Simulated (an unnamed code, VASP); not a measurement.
# SiC in two plane-wave programs, part 2 of 2

One calculation is typed for both programs; each brings its own data sets. How far apart do they land? The cell is taken from a series of runs on this material, whose earlier steps may have relaxed, scaled, displaced or heated it; both programs get it as it stands.

VASP 6.6.1 and the unnamed code.

So far: Set-up; VASP: G0W0 gap, PBE.

### Step 3. The unnamed code: G0W0 gap, PBE

Level of this step: the unnamed code beside VASP: G0W0 on Kohn-Sham DFT, plane waves, PBE (unnamed code).

The unnamed code runs on its PAW soft_1 files.

The same cell, functional and mesh now go to the unnamed code, which takes its cutoff from its data sets.

input.yaml reads:

```yaml
crystal:
  lattice:
    - [3.0918290149, 0.0, 0.0]
    - [-1.5459145075, 2.6776024711, 0.0]
    - [0.0, 0.0, 5.0737922218]
  atoms:
    - { symbol: Si, position: [0.3333333333, 0.6666666667, 0.4995713865] }
    - { symbol: Si, position: [0.6666666667, 0.3333333333, 0.9995713865] }
    - { symbol: C, position: [0.3333333333, 0.6666666667, 0.8754286135] }
    - { symbol: C, position: [0.6666666667, 0.3333333333, 0.3754286135] }
kpoints:
  mp_grid: { grid: [6, 6, 4] }
hamiltonian:
  xc: pbe
  pseudopotentials: { kind: paw, paw: { folder: soft_1 } }
scf:
  occupations: { method: fixed }
gw:
  n_empty_bands: 125
  ecut_chi: 120
  qp_bands: [v2, c2]
  qp_kpoints: band_edges
  screening: { model: contour_deformation }
```

On the command line:

```
$ dft run input.yaml --threads 3 --pin off --max-ram 92160MiB --backend cuda --events-out ev --progress --plain --runs-dir out --devices 1 --max-vram 13GiB
```

Numbers of over 12 decimals in the logs are rounded to 6 here.

The program printed:

```text
GPUs: using 1 of 1 available (devices: 1).
Engine: dft, x86_64-unknown-linux-gnu
Pseudopotentials: kind: paw
Pseudopotential: Si, paw, valence charge 4, recommended cutoff 420 eV (normal), soft_1/Si.paw
Pseudopotential: C, paw, valence charge 4, recommended cutoff 420 eV (normal), soft_1/C.paw
Functional definition: PBE
  parameter kappa = 0.804
  parameter beta = 0.066725
  exchange = pbe_x(kappa = kappa, mu = beta*pi^2/3)
  correlation = pbe_c(beta = beta)
device memory: the entry about to start is reckoned to put 0.5 GiB on a device that reports 30.6 GiB free (of which the cap on the GPU budget leaves the run 13.0 GiB)
GPU FFT provider: cuFFT
GPU libraries: cuBLAS 13.8.2, cuFFT 12.4.0, cuSOLVER 12.3.4
Crystal: 4 atoms, lattice volume = 42.004 Å³
Basis set: ecut = 420 eV, 809 PW (Γ)
Bands: 12, of which v1, the nominal top of the filled ones, is band 8 counted from 1 (7 counted from 0)
Symmetry: 12 space group operations
Space group: P63mc (ITA 186), of the structure as read, at distance tolerance 3.5e-5 Å
k-points: 21 of 144 (time reversal used)
Non-local potential: Si, projectors of the file, l = 0: 2, l = 1: 2, l = 2: 1
Non-local potential: C, projectors of the file, l = 0: 2, l = 1: 2, l = 2: 1
PAW form: soft (Blöchl's): semilocal exchange-correlation on the pseudo side does not see the compensation charge
PAW one-centre angular grid: Si, 110 points (default); XC on 64 Gauss nodes
PAW one-centre angular grid: C, 110 points (default); XC on 64 Gauss nodes
Initial density: superposition of atomic densities (chi_scale 0.1, normalization cell, long waves kept (reshape's long-wave potential 0.00 eV rms))
Initial wavefunctions: pseudopotential atomic-orbital guess
GPU buffer pool allocated for 20736 grid points (all kernels)
GPU transforms: local potential and band sums: pruned to the plane-wave sphere, on 24×24×36
Functional: x = pbe(κ = 0.804, μ = 0.219515), c = pbe(β = 0.066725)
SCF iter   1: F=—  HF=-1777.243025 eV  |F-HF|=—  |Δ(HF+E_count)|=         —  Δρ=1.36e-1  dr2=9.54e0  ethr=3.10e-3  ⟨swp⟩=4.4  Hψ=1466  notcnv=0  defer=34
preconditioner: auto → none  [insulator: Δε(μ)=4.351 eV  Ē_g=12.640 eV  n_scr=2 (ndim 8)  ℏωp=22.9 eV  f_vac=0.000  ε∞_Penn≈4.3]
SCF iter   2: F=—  HF=-1774.461878 eV  |F-HF|=—  |Δ(HF+E_count)|=    2.78e0  Δρ=4.91e-2  dr2=6.31e-1  ethr=3.10e-3  ⟨swp⟩=3.5  Hψ=763  notcnv=0  defer=35
SCF iter   3: F=—  HF=-1774.308142 eV  |F-HF|=—  |Δ(HF+E_count)|=   1.54e-1  Δρ=1.96e-2  dr2=8.41e-2  ethr=3.10e-3  ⟨swp⟩=2.9  Hψ=591  notcnv=0  defer=35
SCF iter   4: F=—  HF=-1774.304035 eV  |F-HF|=—  |Δ(HF+E_count)|=   4.11e-3  Δρ=1.37e-3  dr2=6.37e-4  ethr=5.25e-4  ⟨swp⟩=2.0  Hψ=296  notcnv=0  defer=40
SCF iter   5: F=—  HF=-1774.304181 eV  |F-HF|=—  |Δ(HF+E_count)|=   1.46e-4  Δρ=2.03e-4  dr2=6.07e-6  ethr=3.98e-6  ⟨swp⟩=2.3  Hψ=446  notcnv=0  defer=40
SCF iter   6: F=—  HF=-1774.304190 eV  |F-HF|=—  |Δ(HF+E_count)|=   9.72e-6  Δρ=3.80e-5  dr2=4.39e-7  ethr=3.79e-8  ⟨swp⟩=2.0  Hψ=420  notcnv=0  defer=1
SCF iter   7: F=-1774.304190 eV  HF=-1774.304190 eV  |F-HF|=4.82e-9  |Δ(HF+E_count)|=   1.28e-7  Δρ=6.41e-6  dr2=1.02e-8  ethr=6.25e-10  ⟨swp⟩=5.7  Hψ=1269  notcnv=0
SCF 1 converged in 7 iterations: F = -1774.304190 eV  dr2 = 1.02e-8
  greatest PAW one-centre occupation: 0.645 electrons in one spin orbital (limit 2), on the C atom at site 3 (counted from 0), in its partial waves of l = 0
device memory: the entry about to start is reckoned to put 0.5 GiB on a device that reports 30.6 GiB free (of which the cap on the GPU budget leaves the run 13.0 GiB)
NSCF: frozen V_eff on 21 k-points, pencils in batches of 32, up to order 48
the band table was solved once the SCF had ended and its energy, with any forces and stress, was formed, with the checks that follow a solve (1663 applications of the Hamiltonian). They found nothing against the state; the energy, forces and stress were not computed again (output.eigenvalues in the input reference)
device memory: the entry about to start is reckoned to put 2.5 GiB on a device that reports 30.6 GiB free (of which the cap on the GPU budget leaves the run 13.0 GiB)
NSCF: frozen V_eff on 21 k-points
G₀W₀ screening: q 1/21
[... further progress lines ...]
SCF converged after 7 iterations
Free energy (F): -1774.304190 eV
Harris-Foulkes:  -1774.304190 eV  (|F-HF|=4.82e-9)
Internal energy: -1774.304190 eV  (E = F + TS)
E sigma→0 (E₀):  -1774.304190 eV
Fermi energy:    9.442411 eV
--- Per-component energies (eV) ---
  E_band       = 55.131506
  E_kinetic    = 265.339358
  E_local      = -194.567275  (includes V_loc(G=0)·N_el)
  E_nonlocal   = 89.944902
  E_hartree    = 64.919717
  E_xc         = -210.874848
  E_vxc        = -216.794238  (∫ρ·V_xc dr)
  E_paw        = -1223.138144  (= ΣΔE_a)
  E_vpaw       = -18.631600  (= ΣTr[D̂ρ^β])
  E_aug_tail   = 0.000106  (compensation charges beyond the density's cutoff)
  E_ewald      = -565.928008
  E_smearing   = -0.000000  (= −TS)
  E_closure    = -0.000000  (closes the sum)
  Σ components = -1774.304190   (vs F -1774.304190, Δ=0.00e0)
--- Band table (eV; the first three rows and the last of 21) ---
  k-point 0: bands = [... 4 lower, 8.1316, 9.3344, 9.4424, 9.4424, 14.1076, 15.4668, 16.0152, 16.0152]
  k-point 1: bands = [... 4 lower, 8.2983, 8.2983, 9.2214, 9.2214, 14.3883, 16.1421, 16.1421, 16.2989]
  k-point 2: bands = [... 4 lower, 8.7329, 8.7329, 8.7329, 8.7329, 15.1954, 15.1954, 16.7056, 16.7056]
  k-point 20: bands = [... 4 lower, 3.8776, 3.8776, 7.7144, 7.7144, 14.4355, 14.4355, 15.4330, 15.4330]
--- G₀W₀: contour deformation, 6 samples at zero and on the imaginary axis and 1 off it, 144 q-points, 125 empty bands' worth ---
  eigenvalues of the whole cell's RPA ε∞ on this k-mesh (on a slab, of 1 + 4πα/V) = 6.8565, 6.9855, 6.9855; static W/v taken at q = 0 is 0.143889
  bands read: the sum over 133 bands ends inside a degenerate multiplet in 8 slots, whose members it reads at an even weight; the widest, k=2: bands 133 to 134 (counted from 1) at 1/2 each
  gw.qp_kpoints: band_edges: 12 of 21 stored k-points solved, in 1 pass; an edge of the gap read off the rows below is read off those points alone
    valence top: of the k-points left out ik 2 came nearest to being solved in a further pass, in band 8 (counted from 1, as in the quasiparticle table): it holds the edge there only if its correction is more favourable than any solved in that band by at least 0.709 eV; those differ by 0.299 eV
    conduction bottom: of the k-points left out ik 11 came nearest to being solved in a further pass, in band 9 (counted from 1, as in the quasiparticle table): it holds the edge there only if its correction is more favourable than any solved in that band by at least 0.945 eV; those differ by 0.333 eV
    ik  band        ε_KS         Σx   Σc(E_QP)       V_xc       Z   E_QP_lin       E_QP  E_QP is
     0     7      9.4424   -18.2786     2.0652   -15.7539  0.7896     8.9815     8.9829  root
     0     8      9.4424   -18.2786     2.0652   -15.7539  0.7896     8.9815     8.9829  root
     0     9     14.1076    -9.1927    -4.6893   -14.4551  0.8034    14.6833    14.6807  root
     0    10     15.4668    -9.3735    -5.1131   -15.0692  0.7860    16.0527    16.0494  root
     1     7      9.2214   -18.3363     2.1365   -15.7155  0.7889     8.7355     8.7371  root
     1     8      9.2214   -18.3363     2.1365   -15.7155  0.7889     8.7355     8.7371  root
     1     9     14.3883    -9.1043    -4.7525   -14.4384  0.8023    14.9726    14.9699  root
     1    10     16.1421    -7.6146    -5.0659   -13.2785  0.7983    16.7437    16.7400  root
     3     7      8.9738   -18.2013     2.0993   -15.6031  0.7887     8.4733     8.4751  root
     3     8      9.1543   -18.4173     2.1570   -15.7698  0.7886     8.6621     8.6638  root
     3     9     14.2379    -7.9155    -4.6635   -13.0713  0.8071    14.7321    14.7302  root
     3    10     16.0629    -8.7362    -5.2194   -14.5807  0.7855    16.6924    16.6881  root
     4     7      8.3814   -18.1259     2.2793   -15.2888  0.7863     7.8212     7.8236  root
     4     8      8.8372   -18.3733     2.2340   -15.6171  0.7876     8.3130     8.3150  root
     4     9     14.1715    -7.7192    -4.6657   -12.8635  0.8076    14.6519    14.6501  root
     4    10     15.8101    -7.5241    -5.0309   -13.1260  0.7966    16.3843    16.3811  root
     6     7      7.6238   -17.7885     2.3513   -14.8305  0.7840     7.0140     7.0172  root
     6     8      8.5337   -18.5152     2.3367   -15.6286  0.7861     7.9814     7.9837  root
     6     9     12.7744    -7.4318    -4.3491   -12.1677  0.8154    13.1622    13.1612  root
     6    10     14.3245    -6.9685    -4.6676   -12.0941  0.8035    14.7842    14.7824  root
     7     7      7.9115   -18.2446     2.4085   -15.2420  0.7838     7.3144     7.3174  root
     7     8      8.1330   -18.4258     2.4319   -15.4074  0.7846     7.5437     7.5465  root
     7     9     12.7427    -7.5699    -4.3281   -12.2810  0.8138    13.1267    13.1257  root
     7    10     13.7865    -7.1183    -4.5902   -12.1341  0.8092    14.2134    14.2120  root
[...]
18     7      5.4448   -18.0141     3.1411   -14.1290  0.7636     4.6939     4.7009  root
    18     8      5.6603   -17.9957     3.1278   -14.1090  0.7664     4.8938     4.9014  root
    18     9     11.7476    -6.1834    -4.0940   -10.5255  0.8209    11.9961    11.9958  root
    18    10     17.5528    -6.6987    -5.5449   -12.8126  0.7713    18.1267    18.1218  root
    20     7      7.7144   -18.5499     2.5147   -15.4243  0.7823     7.1002     7.1035  root
    20     8      7.7144   -18.5499     2.5147   -15.4243  0.7823     7.1002     7.1035  root
    20     9     14.4355    -7.8967    -4.6876   -13.1045  0.8075    14.9578    14.9557  root
    20    10     14.4355    -7.8967    -4.6876   -13.1045  0.8075    14.9578    14.9557  root
```

It took 20 s on 1 × NVIDIA H100 80GB HBM3 (shared by up to 6 runs) with 3 threads of AMD EPYC 7R13 (Zen 3), shared host; peak memory 1.1 GiB.

### Step 4. Side by side

Known differences besides the potentials themselves: fixed occupations in the unnamed code, narrow Gaussian smearing in VASP; the cutoff is 420 eV in the unnamed code and 440 eV in VASP; VASP leaves aspherical gradient terms in its spheres out (LASPH is not set), the unnamed code keeps them; the unnamed code integrates over frequency by contour deformation, VASP on a grid of NOMEGA points; the unnamed code's G0W0 levels solve the quasiparticle equation, VASP's are linearised. Total energies have different zeros and are not compared.

Both answers:

```csv
quantity,unnamed code,VASP,difference
G0W0 gap on the mesh (eV),3.01,2.98,+0.04
Kohn-Sham gap under it (eV),2.31,2.30,+0.01
```

### Step 5. What came out

| Item | Value |
| --- | --- |
| difference in G0W0 gap on the mesh (G0W0 gap, PBE) | 0.037 eV |

The difference in G0W0 gap on the mesh is 0.037 eV (G0W0 gap, PBE). How closely two codes agree says nothing of how well the functional describes the real material.

[Lines on the potential files, build, host, timing and source positions are cut from VASP's logs without a mark.]

[Logs are printed without paths, hosts, clocks, repeated set-up lines and the standing remarks that a program may print on its own settings, such as how far it seeks lower states.]

[Hosts, paths, dates, database ids (printed as entryN), source tags and the programs' standing remarks are cut or masked in the printed files.]
